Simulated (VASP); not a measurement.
# NaCl: excitons from the Bethe-Salpeter equation

Wanted: the lowest vertical excitons of NaCl and its absorption. The cell is of the rock-salt type, one of the forms listed for this formula. The start is a cell from a database of measured crystal structures.

Program: VASP 6.6.1. Level of theory: PBE; plane waves and PAW (Cl_GW, Na_sv_GW), in the first sound run; inputs show where later runs differ. Results are calculated unless marked as measured.

Report form: the programs' logs are mostly left out.

The database entry behind the starting cell differs from later determinations by our own check (an axis about 0.4 % short against later determinations), so it need not match the best structure at ambient conditions.

## Step 1: Set-up

The structure is cubic, space group Fm-3m (No. 225). Conventional cell: a = 5.620 Å, b = 5.620 Å, c = 5.620 Å, α = 90.00°, β = 90.00°, γ = 90.00°. Nearest to Cl lie 6 Na at 2.81 Å. Nearest to Na lie 6 Cl at 2.81 Å. Farther neighbours and most contacts between anions are not listed.

Structure file:

```xyz
2
Lattice="0.0000 2.8100 2.8100 2.8100 0.0000 2.8100 2.8100 2.8100 0.0000" Properties=species:S:1:pos:R:3 pbc="T T T"
Cl    2.8100    2.8100    2.8100
Na    0.0000    0.0000    0.0000
```

## Step 2: Ground state

The orbitals come from a self-consistent PBE run with a tight EDIFF and a narrow smearing. KPOINTS_OPT adds the bands along a path, which shows whether the mesh holds the band edges.

Input file INCAR:

```
SYSTEM = NaCl
PREC = Accurate
ENCUT = 400
EDIFF = 1E-08
NELM = 100
ISMEAR = 0
SIGMA = 0.01
LREAL = .FALSE.
ALGO = Normal
GGA = PE
NBANDS = 14
LORBIT = 11
LWAVE = .TRUE.
LCHARG = .FALSE.
KPAR = 8
```

Input file POSCAR:

```
NaCl
1.0
    0.0000000000      2.8100000000      2.8100000000
    2.8100000000      0.0000000000      2.8100000000
    2.8100000000      2.8100000000      0.0000000000
Cl Na
1 1
Direct
    0.5000000000      0.5000000000      0.5000000000
    0.0000000000      0.0000000000      0.0000000000
```

Input file KPOINTS:

```
Automatic mesh
0
Gamma
4 4 4
0 0 0
```

Input file KPOINTS_OPT:

```
Line mode
12
Line-mode
Reciprocal
  0.00000000   0.00000000   0.00000000 GAMMA
  0.50000000   0.00000000   0.50000000 X

  0.50000000   0.00000000   0.50000000 X
  0.50000000   0.25000000   0.75000000 W

  0.50000000   0.25000000   0.75000000 W
  0.37500000   0.37500000   0.75000000 K

  0.37500000   0.37500000   0.75000000 K
  0.00000000   0.00000000   0.00000000 GAMMA

  0.00000000   0.00000000   0.00000000 GAMMA
  0.50000000   0.50000000   0.50000000 L

  0.50000000   0.50000000   0.50000000 L
  0.62500000   0.25000000   0.62500000 U

  0.62500000   0.25000000   0.62500000 U
  0.50000000   0.25000000   0.75000000 W

  0.50000000   0.25000000   0.75000000 W
  0.50000000   0.50000000   0.50000000 L

  0.50000000   0.50000000   0.50000000 L
  0.37500000   0.37500000   0.75000000 K

  0.62500000   0.25000000   0.62500000 U
  0.50000000   0.00000000   0.50000000 X
```

PAW data sets: Cl_GW and Na_sv_GW (PBE family, release 64).

On the command line:

```
mpirun -np 8 vasp_std
```

It took 11 s on 8 MPI ranks of Intel Xeon Platinum 8488C (Sapphire Rapids), shared host; peak memory 1.3 GiB.

Numbers from this step:

| Quantity | Value |
| --- | --- |
| free energy (TOTEN) | -8.848 eV |
| Fermi energy | -0.8123 eV |
| pressure | 0.07972 GPa |
| least gap on mesh and path | 5.155 eV |
| least direct gap on mesh and path | 5.155 eV |

The highest empty bands on the path are converged less tightly, to about 0.1 eV. The electronic bands at the labelled points (eV, zero at the valence-band top; v1 is the highest filled band, c1 the lowest empty one):

| point | v3 | v2 | v1 | c1 | c2 | c3 | c4 |
| --- | --- | --- | --- | --- | --- | --- | --- |
| Γ | 0.00 | 0.00 | 0.00 | 5.15 | 11.05 | 11.05 | 11.05 |
| 0.45 of the way | -0.96 | -0.28 | -0.28 | 6.90 | 9.28 | 11.04 | 12.19 |
| X | -1.69 | -0.61 | -0.61 | 7.56 | 8.04 | 11.40 | 14.88 |
| 0.45 of the way | -1.58 | -0.77 | -0.68 | 7.99 | 8.45 | 10.97 | 12.94 |
| W | -1.21 | -1.21 | -0.76 | 8.85 | 9.70 | 9.70 | 11.37 |
| 0.55 of the way | -1.38 | -1.12 | -0.61 | 8.51 | 9.12 | 10.36 | 12.02 |
| K | -1.43 | -1.13 | -0.50 | 8.24 | 9.04 | 10.59 | 12.74 |
| 0.45 of the way | -1.33 | -0.56 | -0.19 | 7.59 | 9.64 | 10.55 | 11.79 |
| Γ | 0.00 | 0.00 | 0.00 | 5.15 | 11.05 | 11.05 | 11.05 |
| 0.45 of the way | -0.98 | -0.12 | -0.12 | 6.46 | 10.05 | 11.36 | 11.36 |
| L | -1.95 | -0.27 | -0.27 | 7.28 | 10.72 | 10.92 | 10.92 |
| 0.55 of the way | -1.70 | -0.76 | -0.37 | 8.18 | 9.67 | 10.37 | 11.66 |
| U | -1.43 | -1.13 | -0.50 | 8.24 | 9.04 | 10.59 | 12.74 |
| 0.55 of the way | -1.36 | -1.12 | -0.65 | 8.61 | 9.17 | 10.26 | 11.85 |
| W | -1.21 | -1.21 | -0.76 | 8.85 | 9.70 | 9.70 | 11.37 |
| 0.45 of the way | -1.63 | -0.84 | -0.45 | 8.50 | 9.44 | 10.20 | 11.77 |
| L | -1.95 | -0.27 | -0.27 | 7.28 | 10.72 | 10.92 | 10.92 |
| 0.45 of the way | -1.78 | -0.63 | -0.35 | 7.97 | 9.88 | 10.50 | 11.45 |
| K | -1.43 | -1.13 | -0.50 | 8.24 | 9.04 | 10.59 | 12.74 |
| jump to U | -1.43 | -1.13 | -0.50 | 8.24 | 9.04 | 10.59 | 12.74 |
| 0.45 of the way | -1.61 | -0.80 | -0.57 | 7.83 | 8.37 | 11.10 | 13.61 |
| X | -1.69 | -0.61 | -0.61 | 7.56 | 8.04 | 11.40 | 14.88 |

Of the projections kept (Cl, Na), the largest for each band there; the rest of the weight can lie on other orbitals:

| point | v3 | v2 | v1 | c1 | c2 | c3 | c4 |
| --- | --- | --- | --- | --- | --- | --- | --- |
| Γ | Cl 0.99 | Cl 0.99 | Cl 0.99 | Cl 0.85 | Cl 0.79 | Cl 0.79 | Cl 0.79 |
| X | Cl 0.95 | Cl 0.97 | Cl 0.97 | Cl 0.70 | Cl 0.73 | Cl 0.81 | Cl 0.50 |
| W | Cl 0.96 | Cl 0.96 | Cl 0.99 | Cl 0.78 | Cl 0.83 | Cl 0.83 | Na 0.52 |
| K | Cl 0.95 | Cl 0.98 | Cl 0.98 | Cl 0.64 | Cl 0.85 | Cl 0.83 | Cl 0.60 |
| Γ | Cl 0.99 | Cl 0.99 | Cl 0.99 | Cl 0.85 | Cl 0.79 | Cl 0.79 | Cl 0.79 |
| L | Cl 0.98 | Cl 0.99 | Cl 0.99 | Cl 0.60 | Cl 0.90 | Cl 0.58 | Cl 0.58 |

The cell has a gap of 5.15 eV on mesh and path.

## Step 3: Empty bands

ALGO = Exact makes the empty bands from the converged ground state in one step. LOPTICS writes the k-derivatives of the orbitals (WAVEDER), which give the long-wavelength limit of the screening.

Input file INCAR:

```
SYSTEM = NaCl
PREC = Accurate
ENCUT = 400
ISMEAR = 0
SIGMA = 0.01
LREAL = .FALSE.
GGA = PE
NBANDS = 104
ALGO = Exact
NELM = 1
LWAVE = .TRUE.
LCHARG = .FALSE.
LOPTICS = .TRUE.
NEDOS = 1000
CSHIFT = 0.1
```

POSCAR is that of step 2.

KPOINTS is that of step 2.

On the command line:

```
mpirun -np 8 vasp_std
```

Elapsed: 5.8 s, on 8 MPI ranks; peak memory 1.1 GiB; 40 s of CPU time.

The gap is read at the computed k points alone, so it is an upper bound if they miss the band edges.

A gap read on the k-mesh alone can miss the band edges.

Numbers from this step:

```
gap on the k-mesh              : 5.155 eV
least direct gap on the k-mesh : 5.155 eV
```

WAVECAR now holds 104 bands for 16 electrons. Its independent-particle dielectric tensor has xx, yy, zz = 2.8, 2.8, 2.8 on this mesh, which isn't tested for convergence in mesh or bands and lacks local fields.

## Step 4: G0W0

This step: G0W0 on PBE; plane waves and PAW (Cl_GW, Na_sv_GW) (VASP 6.6.1).

One pass of GW corrects the levels to first order, with G and W from the starting orbitals. LWAVE keeps the quasiparticle levels in WAVECAR, and the W files hold the screened interaction for the next step.

Input file INCAR:

```
SYSTEM = NaCl
PREC = Accurate
ENCUT = 400
ISMEAR = 0
SIGMA = 0.01
LREAL = .FALSE.
GGA = PE
NBANDS = 104
ALGO = EVGW0
NELMGW = 1
ENCUTGW = 100
NOMEGA = 48
PRECFOCK = Fast
NBANDSGW = 16
LWAVE = .TRUE.
LCHARG = .FALSE.
```

POSCAR is that of step 3.

KPOINTS is that of step 3.

On the command line:

```
mpirun -np 8 vasp_std
```

It took 16 s on 8 MPI ranks; peak memory 1.2 GiB.

This step gave:

| Property | Result |
| --- | --- |
| quasiparticle gap on the mesh | 7.907 eV |
| smallest direct quasiparticle gap on the mesh | 7.907 eV |
| gap of the starting orbitals on the mesh | 5.155 eV |

GW takes the gap from 5.155 to 7.907 eV. The value holds for 104 bands, ENCUTGW = 100 eV and this mesh, and isn't shown to be converged in them.

## Step 5: BSE, Tamm-Dancoff

This step: BSE on G0W0 on PBE; plane waves and PAW (Cl_GW, Na_sv_GW) (VASP 6.6.1).

The Bethe-Salpeter equation adds the screened attraction of electron and hole to the quasiparticle pairs; ANTIRES = 0 leaves out the coupling to antiresonant pairs.

Input file INCAR:

```
SYSTEM = NaCl
PREC = Accurate
ENCUT = 400
ISMEAR = 0
SIGMA = 0.01
LREAL = .FALSE.
GGA = PE
NBANDS = 104
ALGO = BSE
NBANDSO = 3
NBANDSV = 4
OMEGAMAX = 25
NEDOS = 1000
CSHIFT = 0.1
PRECFOCK = Fast
LWAVE = .FALSE.
LCHARG = .FALSE.
ENCUTGW = 100
ANTIRES = 0
```

POSCAR is that of step 4.

KPOINTS is that of step 4.

On the command line:

```
mpirun -np 8 vasp_std
```

The job ended after 3 s (8 MPI ranks; peak memory 1.2 GiB; 18 s of CPU time).

This step gave:

- lowest excitation: 6.562 eV
- direct gap less the lowest excitation: 1.346 eV

The imaginary dielectric function, xx has structure finer than the step of the table below, so its rows give means over 0.5 eV, whole bins alone (the curve runs from 0 to 25 eV). Peaks (eV: height): 6.56: 6.41, 7.88: 14.2, 9.01: 3.81, 9.88: 7.00, 11.34: 3.24, 12.09: 4.62, 12.84: 5.06.

From 3 filled and 4 empty bands alone, without any pair above OMEGAMAX = 25 eV, so strength is missing wherever others contribute; lines are broadened by CSHIFT, which also makes the tail under the first line. Table of imaginary dielectric function, xx by photon energy; means over each step:

| photon energy (eV) | imaginary dielectric function, xx |
| --- | --- |
| 0.5 | 0.00173 |
| 1.0 | 0.00353 |
| 1.5 | 0.00551 |
| 2.0 | 0.00779 |
| 2.5 | 0.0105 |
| 3.0 | 0.0139 |
| 3.5 | 0.0185 |
| 4.0 | 0.0250 |
| 4.5 | 0.0353 |
| 5.0 | 0.0538 |
| 5.5 | 0.0973 |
| 6.0 | 0.299 |
| 6.5 | 3.05 |
| 7.0 | 0.678 |
| 7.5 | 1.58 |
| 8.0 | 6.33 |
| 8.5 | 0.697 |
| 9.0 | 2.01 |
| 9.5 | 1.55 |
| 10.0 | 5.24 |
| 10.5 | 1.56 |
| 11.0 | 2.02 |
| 11.5 | 1.90 |
| 12.0 | 3.24 |
| 12.5 | 2.63 |
| 13.0 | 3.72 |
| 13.5 | 2.06 |
| 14.0 | 1.35 |
| 14.5 | 0.704 |
| 15.0 | 1.38 |
| 15.5 | 0.683 |
| 16.0 | 0.175 |
| 16.5 | 0.0532 |
| 17.0 | 0.0332 |
| 17.5 | 0.0241 |
| 18.0 | 0.0187 |
| 18.5 | 0.0151 |
| 19.0 | 0.0125 |
| 19.5 | 0.0106 |
| 20.0 | 0.00913 |
| 20.5 | 0.00794 |
| 21.0 | 0.00697 |
| 21.5 | 0.00618 |
| 22.0 | 0.00550 |
| 22.5 | 0.00494 |
| 23.0 | 0.00446 |
| 23.5 | 0.00406 |
| 24.0 | 0.00367 |
| 24.5 | 0.00337 |

Some of the lowest 40 states alone, with states under 2.5 meV apart joined, scaled to the strongest line shown. Lines of the exciton spectrum (strongest = 100):

| position (eV) | lines merged | oscillator strength |
| --- | --- | --- |
| 6.562 | 3 | 45 |
| 7.881 | 3 | 100 |
| 8.332 | 3 | 0.0 |
| 8.349 | 2 | 0.0 |
| 8.396 | 3 | 0.0 |
| 8.419 | 2 | 0.0 |
| 8.459 | 3 | 0.0 |
| 9.016 | 3 | 25 |
| 9.031 | 3 | 0.0 |
| 9.059 | 2 | 0.0 |
| 9.149 | 3 | 0.2 |
| 9.165 | 3 | 0.0 |
| 9.201 | 3 | 0.0 |
| 9.237 | 3 | 0.0 |

The lowest excitation lies at 6.562 eV, -1346 meV against the direct gap of these orbitals. No second mesh in this session tests these energies, peaks and heights.

## Step 6: Independent quasiparticles

This step: BSE on G0W0 on PBE, independent quasiparticles; plane waves and PAW (Cl_GW, Na_sv_GW) (VASP 6.6.1).

With LADDER and LHARTREE off the pairs don't interact at all, so the lowest line must equal the direct gap.

Changes to INCAR since step 5:

```diff
@@ -19 +19,3 @@
 ANTIRES = 0
+LADDER = .FALSE.
+LHARTREE = .FALSE.
```

POSCAR is that of step 5.

KPOINTS is that of step 5.

On the command line:

```
mpirun -np 8 vasp_std
```

The job ended after 1.8 s (8 MPI ranks; peak memory 1.1 GiB; 8.2 s of CPU time).

Numbers from this step:

```yaml
lowest_excitation: 7.907 eV
```

The imaginary dielectric function, xx has structure finer than the step of the table below, so its rows give means over 0.5 eV, whole bins alone (the curve runs from 0 to 25 eV). Peaks (eV: height): 9.63: 5.37, 10.46: 3.92, 11.64: 11.6, 12.26: 3.47, 13.51: 6.85, 14.14: 7.17, 16.02: 2.83.

From 3 filled and 4 empty bands alone, without any pair above OMEGAMAX = 25 eV, so strength is missing wherever others contribute; lines are broadened by CSHIFT, which also makes the tail under the first line. Imaginary dielectric function, xx against photon energy; means over each step:

| photon energy (eV) | imaginary dielectric function, xx |
| --- | --- |
| 0.5 | 8.1e-4 |
| 1.0 | 0.00161 |
| 1.5 | 0.00241 |
| 2.0 | 0.00333 |
| 2.5 | 0.00433 |
| 3.0 | 0.00543 |
| 3.5 | 0.00673 |
| 4.0 | 0.00826 |
| 4.5 | 0.0102 |
| 5.0 | 0.0126 |
| 5.5 | 0.0158 |
| 6.0 | 0.0205 |
| 6.5 | 0.0284 |
| 7.0 | 0.0464 |
| 7.5 | 0.167 |
| 8.0 | 0.749 |
| 8.5 | 0.138 |
| 9.0 | 0.232 |
| 9.5 | 2.38 |
| 10.0 | 1.23 |
| 10.5 | 2.59 |
| 11.0 | 0.972 |
| 11.5 | 7.29 |
| 12.0 | 2.52 |
| 12.5 | 1.54 |
| 13.0 | 1.75 |
| 13.5 | 4.80 |
| 14.0 | 4.74 |
| 14.5 | 5.00 |
| 15.0 | 1.69 |
| 15.5 | 1.60 |
| 16.0 | 1.62 |
| 16.5 | 1.27 |
| 17.0 | 0.609 |
| 17.5 | 0.102 |
| 18.0 | 0.0531 |
| 18.5 | 0.0362 |
| 19.0 | 0.0271 |
| 19.5 | 0.0213 |
| 20.0 | 0.0173 |
| 20.5 | 0.0144 |
| 21.0 | 0.0122 |
| 21.5 | 0.0105 |
| 22.0 | 0.00914 |
| 22.5 | 0.00803 |
| 23.0 | 0.00711 |
| 23.5 | 0.00634 |
| 24.0 | 0.00569 |
| 24.5 | 0.00512 |

The lowest excitation lies at 7.907 eV, +1346 meV against the Tamm-Dancoff singlet. No second mesh in this session tests these energies, peaks and heights.

## Step 7: Summary

This step: BSE on G0W0 on PBE; plane waves and PAW (VASP 6.6.1).

Derived from the runs above.

Cost is wall time times ranks on a shared host, for this step alone, without the steps before it. Excitations by level:

| level | first excitation (eV) | cost (core minutes) |
| --- | --- | --- |
| BSE, Tamm-Dancoff | 6.562 | 0.4 |
| independent quasiparticles | 7.907 | 0.24 |

## Step 8: Results

| Property | Result |
| --- | --- |
| BSE, Tamm-Dancoff | lowest vertical excitation 6.562 eV; direct gap 7.907 eV |
| independent quasiparticles | lowest vertical excitation 7.907 eV; direct gap 7.907 eV |

In words: The Bethe-Salpeter equation puts the lowest vertical singlet excitation at 6.562 eV, 1.35 eV below the direct gap of 7.907 eV; the states within 10 meV of it carry 45 % of the strength of the strongest such group among the lowest 40 states. Attraction and local fields together move the centre of weight of eps2 xx over the computed range by -2.33 eV against the run of independent quasiparticles. The spectra were run on one mesh, so the distance from the gap isn't shown to be converged; coarse meshes tend to overstate it. Bands, response cutoff and mesh of the GW step weren't tested in this session. Only the bands set by NBANDSO and NBANDSV form pairs, and any pair above OMEGAMAX = 25 eV is dropped, so the spectrum is that of this window; the window can cut degenerate bands. Not tabulated here, as repeats of values shown or as unfit to read for their mesh, reference level or band range: eps2 curves (empty bands); eps1 curves and static values (BSE, empty bands, independent quasiparticles); line lists of runs without attraction (independent quasiparticles).

## Correction: the frequency grid was too coarse

The frequency grid of the run of step 4 drew no warning, which doesn't mean that it is fine enough. The input set NOMEGA = 48 and nothing else about the grid, which reaches 191 eV with a spacing of 1.51 eV near 10 eV. A coarse grid also brings a wide broadening, because the default CSHIFT goes as OMEGAMAX/NOMEGA, and that shifts the quasiparticle levels.

The rerun takes more frequencies, sets the end of the grid's dense part (OMEGAMAX), and fixes CSHIFT so that grid and broadening can be tested one at a time. After a fresh ground state and empty bands, the GW step runs with these changes:

```diff
-NOMEGA = 48
+NOMEGA = 768
+MAXMEM = 1400
+OMEGAMAX = 30
+CSHIFT = 0.2
```

MAXMEM only caps each rank's memory. Started by `mpirun -np 8 vasp_std`, it gives these band edges in OUTCAR:

```text
 k-point   1 :       0.0000    0.0000    0.0000
  band No.  KS-energies  QP-energies   sigma(KS)   V_xc(KS)     V^pw_x(r,r')   Z            occupation Imag(sigma)
    ...
      8      -0.8730      -2.6572     -16.7718     -14.5355     -18.9062       0.7979       2.0000       0.0272
      9       4.2815       5.2052      -7.0847      -8.1639      -4.0622       0.8559       0.0000      -0.0306
```

One finer run alone wouldn't show convergence, so it is part of a series:

| run | NOMEGA | OMEGAMAX (eV) | CSHIFT (eV) | spacing near 10 eV (eV) | gap (eV) | wall time |
| --- | --- | --- | --- | --- | --- | --- |
| first run | 48 | default | default | 1.51 | 7.907 | 16 s |
| the same again | 48 | default | default | 1.51 | 7.907 | 13 s |
| test | 192 | 30 | 0.4 | 0.29 | 7.870 | 14 s |
| test | 192 | 30 | 0.2 | 0.29 | 7.883 | 15 s |
| test | 384 | 30 | 0.2 | 0.15 | 7.864 | 18 s |
| rerun | 768 | 30 | 0.2 | 0.07 | 7.862 | 33 s |

Doubling the grid from 384 to 768 points moves the gap by 2 meV. Halving the broadening from 0.4 to 0.2 eV moves it by 13 meV. So the frequency integration is now good to about 0.02 eV. The first run was on 8 MPI ranks of Intel Xeon Platinum 8488C (Sapphire Rapids), shared host. The new runs used another build of VASP 6.6.1, on 8 MPI ranks of AMD EPYC (Zen 4) in a virtual machine, shared host.

The Bethe-Salpeter steps read the quasiparticle levels and the screening, so they were run again on the new ones:

| step | lowest excitation, first (eV) | rerun (eV) | below the direct gap, first (eV) | below it, rerun (eV) | wall time |
| --- | --- | --- | --- | --- | --- |
| BSE, Tamm-Dancoff | 6.562 | 6.518 | 1.346 | 1.345 | 3 s → 2.8 s |
| independent quasiparticles | 7.907 | 7.862 | 0.000 | 0.000 | 1.8 s → 1.4 s |

The quasiparticle gap on this mesh is 7.86 eV, not 7.91 eV: the first grid put it 0.04 eV too high. The GW correction to the starting gap is +2.71 eV in place of +2.75 eV. Any other number above that rests on the quasiparticle levels is still that of the coarse grid. The reruns keep the bands, response cutoff and k mesh of the first, so they say nothing about convergence in those.

[Lines on the potential files, build, host, timing and source positions are cut from VASP's logs without a mark.]

[Logs are printed without paths, hosts, clocks, repeated set-up lines and the standing remarks that a program may print on its own settings, such as how far it seeks lower states.]

[Hosts, paths, dates, database ids (printed as entryN), source tags and the programs' standing remarks are cut or masked in the printed files.]

[Pressures printed for these runs are not shown converged in the cutoff: they can be off by several GPa and have the wrong sign.]

[In band tables of VASP the shares of atoms and orbitals are scaled to a sum of 1 inside the atoms' spheres.]
